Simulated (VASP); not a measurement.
# PbS (Galena) (Fm-3m) in VASP: G0W0 quasiparticle levels with PBEsol

Aim: the G0W0 quasiparticle levels of PbS (Galena) with PBEsol.

Program: VASP 6.6.1. These are calculated values, not measurements. Logs are shortened: lines on timing, memory, paths and dates and some standing lists are left out, and cuts for length are marked.

### Step 1. The cell of the first run

It takes space group Fm-3m (No. 225, cubic). Conventional cell: a = 5.931 Å, b = 5.931 Å, c = 5.931 Å, α = 90.00°, β = 90.00°, γ = 90.00°. Pb (site symmetry m-3m) has 6 S at 2.97 Å within 3.9 Å. S (site symmetry m-3m) has 6 Pb at 2.97 Å within 3.9 Å.

### Step 2. G0W0 quasiparticle levels, PBEsol

POSCAR

```
PbS
1.0
    0.0000000000      2.9657500000      2.9657500000
    2.9657500000      0.0000000000      2.9657500000
    2.9657500000      2.9657500000      0.0000000000
Pb S
1 1
Direct
    0.0000000000      0.0000000000      0.0000000000
    0.5000000000      0.5000000000      0.5000000000
```

INCAR.step1

```
  ALGO = Normal
  EDIFF = 1E-8
  ENCUT = 500
  GGA = PS
  ISMEAR = 0
  LASPH = T
  LCHARG = F
  LREAL = F
  LWAVE = T
  NELM = 60
  PREC = Accurate
  SIGMA = 0.01
```

INCAR.step2

```
  ALGO = Exact
  EDIFF = 1E-8
  ENCUT = 500
  GGA = PS
  ISMEAR = 0
  ISTART = 1
  LASPH = T
  LCHARG = F
  LOPTICS = T
  LREAL = F
  LWAVE = T
  NBANDS = 111
  NELM = 1
  PREC = Accurate
  SIGMA = 0.01
```

INCAR.step3

```
  ALGO = EVGW0
  EDIFF = 1E-8
  ENCUT = 500
  ENCUTGW = 80.0
  GGA = PS
  ISMEAR = 0
  ISTART = 1
  LASPH = T
  LCHARG = F
  LREAL = F
  LWAVE = F
  NBANDS = 111
  NBANDSGW = 19
  NELMGW = 1
  NOMEGA = 48
  PREC = Accurate
  PRECFOCK = Fast
  SIGMA = 0.01
```

KPOINTS

```
k-points
0
Gamma
  4 4 4
```

Potentials or basis: VASP PAW PBE potentials, release 64 (Pb_d_GW, S_GW).

The run is started by

```
cat potpaw_PBE.64/Pb_d_GW/POTCAR potpaw_PBE.64/S_GW/POTCAR > POTCAR
cp INCAR.step1 INCAR
mpirun -np 1 vasp_std > vasp.out
cp INCAR.step2 INCAR
mpirun -np 1 vasp_std > vasp.out
cp INCAR.step3 INCAR
mpirun -np 1 vasp_std > vasp.out
```

OUTCAR:

```text
EDIFF = 1E-8
   ENCUT = 500
   ENCUTGW = 80.0
   GGA = PS
   ISMEAR = 0
   ISTART = 1
   LASPH = T
   LREAL = F
   NELMGW = 1
   PREC = Accurate
   PRECFOCK = Fast

 ion  position               nearest neighbor table
   1  0.000  0.000  0.000-
   2  0.500  0.500  0.500-

  LATTYP: Found a face centered cubic cell.
 ALAT       =     5.9315000000

  Lattice vectors:

 A1 = (   0.0000000000,   2.9657500000,   2.9657500000)
 A2 = (   2.9657500000,   0.0000000000,   2.9657500000)
 A3 = (   2.9657500000,   2.9657500000,   0.0000000000)

Analysis of symmetry for initial positions (statically):
=====================================================================
 Subroutine PRICEL returns:
 Original cell was already a primitive cell.

 Routine SETGRP: Setting up the symmetry group for a
 face centered cubic supercell.

 Subroutine GETGRP returns: Found 48 space group operations
 (whereof 48 operations were pure point group operations)
 out of a pool of 48 trial point group operations.

The static configuration has the point symmetry O_h .

Analysis of symmetry for dynamics (positions and initial velocities):
=====================================================================
 Subroutine PRICEL returns:
 Original cell was already a primitive cell.

 Routine SETGRP: Setting up the symmetry group for a
 face centered cubic supercell.

 Subroutine GETGRP returns: Found 48 space group operations
 (whereof 48 operations were pure point group operations)
 out of a pool of 48 trial point group operations.

The dynamic configuration has the point symmetry O_h .

 Subroutine INISYM returns: Found 48 space group operations
 (whereof 48 operations are pure point group operations),
 and found     1 'primitive' translations

----------------------------------------------------------------------------------------

                                     Primitive cell

  volume of cell :      52.1715

  direct lattice vectors                    reciprocal lattice vectors
     0.000000000  2.965750000  2.965750000    -0.168591419  0.168591419  0.168591419
     2.965750000  0.000000000  2.965750000     0.168591419 -0.168591419  0.168591419
     2.965750000  2.965750000  0.000000000     0.168591419  0.168591419 -0.168591419

  length of vectors
     4.194203873  4.194203873  4.194203873     0.292008903  0.292008903  0.292008903

  position of ions in fractional coordinates (direct lattice)
     0.000000000  0.000000000  0.000000000
     0.500000000  0.500000000  0.500000000

  ion indices of the primitive-cell ions
   primitive index   ion index
                 1           1
                 2           2

----------------------------------------------------------------------------------------

 KPOINTS: k-points

Automatic generation of k-mesh.
 Grid dimensions read from file:
 generate k-points for:    4    4    4

 Generating k-lattice:

  Cartesian coordinates                     Fractional coordinates (reciprocal lattice)
    -0.042147855  0.042147855  0.042147855     0.250000000  0.000000000  0.000000000
     0.042147855 -0.042147855  0.042147855     0.000000000  0.250000000  0.000000000
     0.042147855  0.042147855 -0.042147855     0.000000000  0.000000000  0.250000000

  Length of vectors
     0.073002226  0.073002226  0.073002226

  Shift w.r.t. Gamma in fractional coordinates (k-lattice)
     0.000000000  0.000000000  0.000000000

 Subroutine IBZKPT returns following result:
 ===========================================

 Found      8 irreducible k-points:

 Following reciprocal coordinates:
            Coordinates               Weight
  0.000000  0.000000  0.000000      1.000000
  0.250000  0.000000  0.000000      8.000000
  0.500000  0.000000  0.000000      4.000000
  0.250000  0.250000  0.000000      6.000000
  0.500000  0.250000  0.000000     24.000000
 -0.250000  0.250000  0.000000     12.000000
  0.500000  0.500000  0.000000      3.000000
 -0.250000  0.500000  0.250000      6.000000
   k-points           NKPTS =      8   k-points in BZ     NKDIM =     64   number of bands    NBANDS=    111
   number of dos      NEDOS =    301   number of ions     NIONS =      2
   total plane-waves  NPLWV =  32768
   dimension x,y,z NGX =    32 NGY =   32 NGZ =   32
   dimension x,y,z NGXF=    64 NGYF=   64 NGZF=   64
   ions per type =               1   1
   NGX,Y,Z   is equivalent  to a cutoff of  12.68, 12.68, 12.68 a.u.
   NGXF,Y,Z  is equivalent  to a cutoff of  25.37, 25.37, 25.37 a.u.
 SYSTEM =  unknown system
   PREC   = accura    normal or accurate (medium, high low for compatibility)
   ISTART =      1    job   : 0-new  1-cont  2-samecut
   ICHARG =      0    charge: 1-file 2-atom 10-const
   ISPIN  =      1    spin polarized calculation?
   LNONCOLLINEAR =      F non collinear calculations
   LSORBIT =      F    spin-orbit coupling
   LASPH  =      T    aspherical Exc in radial PAW
   ENCUT  =  500.0 eV  36.75 Ry    6.06 a.u.   7.65  7.65  7.65*2*pi/ulx,y,z
   NELM   =     60;   NELMIN=  2; NELMDL=  0     # of ELM steps
   EDIFF  = 0.1E-07   stopping-criterion for ELM
   LREAL  =      F    real-space projection
   EDIFFG = 0.1E-06   stopping-criterion for IOM
   NSW    =      0    number of steps for IOM
   IBRION =     -1    ionic relax: 0-MD 1-quasi-New 2-CG
   NFREE  =      0    steps in history (QN), initial steepest desc. (CG)
   ISIF   =      0    stress and relaxation
   ISYM   =      3    0-nonsym 1-usesym 2-fastsym
   POTIM  = 0.5000    time-step for ionic-motion
   TEBEG  =    0.0;   TEEND  =   0.0 temperature during run
   PSTRESS=    0.0 pullay stress
   NELECT =      22.0000    total number of electrons
   NUPDOWN=      -1.0000    fix difference up-down
   EMIN   =  10.00;   EMAX   =-10.00  energy-range for DOS
   EFERMI =   0.00;   METHOD = LEGACY
   ISMEAR =     0;   SIGMA  =   0.01  broadening in eV -4-tet -1-fermi 0-gaus
   EFERMI_NEDOS =   21; number of points for ismear=-14 and -15
   IALGO  =     38    algorithm
   IMIX   =      4    mixing-type and parameters
     AMIX     =   0.40;   BMIX     =  1.00
     AMIX_MAG =   1.60;   BMIX_MAG =  1.00
  volume/ion in A,a.u.               =      26.09       176.04
  Fermi-wavevector in a.u.,A,eV,Ry     =   1.227640  2.319904 20.505355  1.507101
  Thomas-Fermi vector in A             =   2.362596
   LORBIT       =      0    0 simple, 1 ext, 2 COOP (PROOUT), +10 PAW based schemes
   GGA     = PS    functional components
   LHFCALC =     T    Hartree Fock is set to
   PRECFOCK=fast      Normal, Fast or Accurate (Low or Medium for compatibility)
   ENCUT4O =  -1.0   cutoff for four orbital integrals eV
   NKREDX  =     1    reduce k-point grid by
   NKREDY  =     1    reduce k-point grid by
   NKREDZ  =     1    reduce k-point grid by
   AEXX    =    1.0000 exact exchange contribution
   HFSCREEN=    0.0000 screening length (either q_TF or 0.3 A-1)
   HFSCREENC=   0.0000 screening length for correlation (either q_TF or 0.3 A-1)
   ENCUTFOCK=  -1.0 apply spherical cutoff to Coloumb kernel
   IVDW    =     0    specifies the selected vdW correction
   LEPSILON=     F    determine dielectric tensor
   LRPA    =     F    only Hartree local field effects (RPA)
   LRPAFORCE           =     F    calculate RPA forces
   ENCUTGW             =  80.0    cutoff for response function in eV
   ENCUTGWSOFT         =  64.0    soft cutoff for Coulomb kernel in GW response function in eV
   ENCUTLF             =  -1.0    cutoff for local field effects
   NELMGW              =     1    number of iterations in solving QP/BSE equation
   NELMHF              =     1    number of iterations in the inner HF iteration
   NKREDLFX            =     1    NKREDLFY  =   1   NKREDLFZ  =   1
 non-spin polarized calculation
 Gauss-broadening in eV      SIGMA  =   0.01
  energy-cutoff  :      500.00
  volume of cell :       52.17
 maximum number of plane-waves:      1363
 NGX is ok and might be reduce to    32
  NGX = 18; NGY = 18; NGZ = 18
   NGX = 15   NGY = 15   NGZ = 15
 maximum number of plane-waves:        92
 NGX is ok and might be reduce to    14

 QP shifts <psi_nk| G(iteration)W_0 |psi_nk>: iteration 1
 for sc-GW calculations column KS-energies equals QP-energies in previous step
 and V_xc(KS)=  KS-energies - (<T + V_ion + V_H > + <T+V_H+V_ion>^1  + <V_x>^1)

 k-point   1 :       0.0000    0.0000    0.0000
  band No.  KS-energies  QP-energies   sigma(KS)   V_xc(KS)     V^pw_x(r,r')   Z            occupation Imag(sigma)

      1    -135.7851    -162.9553     -29.2217       5.3770     -36.1622       0.7853       2.0000       1.1900
      2     -13.0642     -21.7018     -20.6340      -9.8923     -25.2037       0.8041       2.0000       1.0751
      3     -13.0642     -21.7018     -20.6340      -9.8923     -25.2037       0.8041       2.0000       1.0751
      4     -13.0642     -21.7018     -20.6340      -9.8923     -25.2037       0.8041       2.0000       1.0751
      5     -13.0515     -21.6926     -20.6836      -9.9345     -25.3142       0.8039       2.0000       1.0998
      6     -13.0515     -21.6926     -20.6836      -9.9345     -25.3142       0.8039       2.0000       1.0998
[... 11 lines left out ...]
     18      12.0827      12.6528      -6.2299      -6.9038      -1.7872       0.8461       0.0000      -0.9100
     19      12.6450      13.3202      -9.4105     -10.2197      -5.1707       0.8344       0.0000      -0.8789

 k-point   2 :       0.2500    0.0000    0.0000
  band No.  KS-energies  QP-energies   sigma(KS)   V_xc(KS)     V^pw_x(r,r')   Z            occupation Imag(sigma)

      1    -135.7850    -162.9737     -29.2217       5.3782     -36.1622       0.7858       2.0000       1.1900
      2     -13.0703     -21.7059     -20.6528      -9.9225     -25.2717       0.8048       2.0000       1.1038
      3     -13.0703     -21.7059     -20.6528      -9.9225     -25.2717       0.8048       2.0000       1.1038
      4     -13.0623     -21.7017     -20.6312      -9.8917     -25.2021       0.8045       2.0000       1.0776
      5     -13.0377     -21.6958     -20.6798      -9.9110     -25.2679       0.8040       2.0000       1.0807
      6     -13.0377     -21.6958     -20.6798      -9.9110     -25.2679       0.8040       2.0000       1.0807
[... 11 lines left out ...]
     18      15.3558      16.0967      -7.6543      -8.5248      -2.9576       0.8510       0.0000      -1.1573
     19      15.6747      16.6103      -9.5425     -10.6476      -4.6914       0.8467       0.0000      -1.2594
[... 96 lines left out ...]
      1    -135.7847    -163.0035     -29.2217       5.3800     -36.1621       0.7866       2.0000       1.1900
      2     -13.2129     -21.4881     -20.3305     -10.0388     -25.1376       0.8041       2.0000       1.2480
      3     -13.0908     -21.7040     -20.5896      -9.8828     -25.1621       0.8044       2.0000       1.0815
      4     -13.0248     -21.6902     -20.7178      -9.9393     -25.3471       0.8040       2.0000       1.0977
      5     -13.0011     -21.6893     -20.7163      -9.9059     -25.2831       0.8037       2.0000       1.0669
      6     -13.0011     -21.6893     -20.7163      -9.9059     -25.2831       0.8037       2.0000       1.0669
[... 11 lines left out ...]
     18      15.7107      16.9798      -9.1958     -10.7136      -4.1942       0.8361       0.0000      -1.2322
     19      15.9816      16.7070      -8.7809      -9.6329      -4.0301       0.8514       0.0000      -1.1655

 k-point   8 :      -0.2500    0.5000    0.2500
  band No.  KS-energies  QP-energies   sigma(KS)   V_xc(KS)     V^pw_x(r,r')   Z            occupation Imag(sigma)

      1    -135.7848    -162.9989     -29.2217       5.3793     -36.1621       0.7865       2.0000       1.1900
      2     -13.1667     -21.5358     -20.4233     -10.0159     -25.1883       0.8042       2.0000       1.2115
      3     -13.0501     -21.7001     -20.6901      -9.9412     -25.3309       0.8047       2.0000       1.1149
      4     -13.0473     -21.6979     -20.6504      -9.8940     -25.2201       0.8042       2.0000       1.0746
      5     -13.0473     -21.6979     -20.6504      -9.8940     -25.2201       0.8042       2.0000       1.0746
      6     -13.0010     -21.6898     -20.7164      -9.9059     -25.2832       0.8037       2.0000       1.0669
[... 11 lines left out ...]
     18      15.6983      16.9868      -9.1782     -10.7211      -4.1797       0.8351       0.0000      -1.2261
     19      16.3520      17.4566      -9.9319     -11.2423      -4.9922       0.8430       0.0000      -1.2264
```

Wall time 4.7 min (1 thread of Intel Xeon Platinum 8488C (Sapphire Rapids), shared host); peak memory 0.58 GiB.

Results:

| Property | Result |
| --- | --- |
| Band gap on the k mesh, mean-field level | 0.25 eV, direct |
| Quasiparticle gap | 1.19 eV |
| Least direct quasiparticle gap | 1.19 eV |

Mean-field levels at points of the mesh, in eV from the valence-band top:
```
           k point  band 7  band 8  band 9  band 10  band 11  band 12  band 13  band 14  band 15
(0.00, 0.00, 0.00)  -13.61   -6.06   -2.17    -2.17    -2.17     5.16     5.16     5.16     6.61
(0.50, 0.00, 0.00)  -12.34   -8.90   -1.77    -1.77     0.00     0.25     1.89     1.89     8.49
(0.50, 0.50, 0.00)  -11.89   -7.24   -5.26    -3.47    -3.47     3.71     5.52     5.64     5.64
```

Caveat: the k points lie up to 0.46 Å⁻¹ apart; screening cutoff and mesh are small and nothing is extrapolated, so the quasiparticle values aren't converged; spin-orbit coupling is left out, which moves the levels of the heavy elements.

Refining the calculation:

There is a warning in the output of the VASP run above:

```
Automatic setting of frequency mesh for GW failed. Frequency mesh
properly not suitable for determining QP energies. Consider
increasing number of kpoints.
```

The frequency grid, with NOMEGA = 48 and OMEGAMAX left to VASP, is too coarse for a Kohn–Sham gap of 0.25 eV. The warning speaks of k-points, but it appears when OMEGAMAX/NOMEGA is more than about half the Kohn–Sham gap, and a denser frequency grid ends it on the same k mesh.

So the calculation was run again with these lines in the INCAR, all else as before:

```
NOMEGA = 256
OMEGAMAX = 30
```

The warning no longer appears. A third run, with NOMEGA = 384, tests whether that is enough.

|  | first run | second run | third run |
| --- | --- | --- | --- |
| quasiparticle gap (eV) | 1.19 | 0.50 | 0.50 |

The coarse grid made the gap 0.69 eV too wide. Refining further doesn't move it, so about 0.50 eV is the value to keep from these settings. The k mesh, the bands and the response cutoff are unchanged, so this says nothing about their convergence.

All runs used VASP 6.6.1, the later ones in a build with local bug fixes that don't change this comparison. The second took 174 s on one core of an Intel Xeon 6975P-C, on a shared host.
